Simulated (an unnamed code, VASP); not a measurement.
## Two plane-wave programs on SbW2

```
Sb W
1.0
     0.00000    3.13301    3.13301
     3.13301    0.00000    3.13301
     3.13301    3.13301    0.00000
Sb W
1 2
Direct
  0.50000 0.50000 0.50000
  0.25000 0.25000 0.25000
  0.75000 0.75000 0.75000
```

The cell was built by a generator and needn't be a form met in nature.

Alike in both runs: task relaxation of cell and atoms; functional PBE; k mesh 7 × 7 × 7; occupations fermi-dirac, width 0.05 eV; no spin polarisation.

|  | VASP | unnamed code |
| --- | --- | --- |
| version | VASP 6.6.1 | unnamed code |
| potentials or method | VASP PAW PBE potentials, release 64 (Sb, W_sv) | unnamed-code PAW |
| plane-wave cutoff (eV) | 600 | 420 |
| valence electrons in the cell | 33 | 43 |

The unnamed code gave:

```
gap on the k mesh at the Fermi level, each at its own relaxed structure (eV) : none
relaxed volume (Å³/atom)                                                     : 20.50
relaxed cell length with the largest relative difference (Å)                 : 4.431
```

**Question.** Estimate VASP's values.

**Answer.** gap on the k mesh at the Fermi level, each at its own relaxed structure (eV): none; relaxed volume (Å³/atom): 20.53; relaxed cell length with the largest relative difference (Å): 4.433.

A gap of «none» marks a metal or a gap that the smearing closes. The two sets of potentials don't hold the same shells in valence.

Caveats: the bands computed are all filled at some k points, so no gap is given (VASP); the plane-wave basis is chosen anew once the cell has moved, so the energies of steps on either side of that aren't comparable (unnamed code). The runs have no spin-orbit coupling, so splittings on Sb, W are missing.

How long it took:

- unnamed code: 2.8 s of wall time on 2 threads of an Arm Neoverse V2, started by `dft run input.yaml --threads 2 --pin off --max-ram 5632MiB --backend cpu --events-out ev --progress --plain --runs-dir out`.

Each time is that of a single run on a shared host, so it is rough. The unnamed code's time covers its whole relaxation, of 2 steps. The unnamed code was a development build.

Refining the calculation:

The output of the VASP run above holds a warning:

```
Your highest band is occupied at some k-points! Unless you are
performing a calculation for an insulator or semiconductor, without
unoccupied bands, you have included TOO FEW BANDS!! Please increase
the parameter NBANDS in file INCAR to ensure that the highest band
is unoccupied at all k-points. It is always recommended to include
a few unoccupied bands to accelerate the convergence of
molecular-dynamics runs (even for insulators or semiconductors),
since the presence of unoccupied bands improves wavefunction
prediction and helps to suppress 'band-crossings'.
```

With 20 bands the highest one wasn't always empty. A run without an empty band can't tell whether further states should be occupied, and if they should, its results are off.

The run was repeated with this line in the INCAR, and nothing else changed:

```
NBANDS = 28
```

The warning no longer appears.

|  | first run | second run |
| --- | --- | --- |
| relaxed volume per atom (Å³) | 20.53 | 20.53 |
| relaxed length of the first cell vector (Å) | 4.433 | 4.433 |

Here the values hardly move, which could only be known by checking.

Both runs used VASP 6.6.1, the later one in a build with local bug fixes.
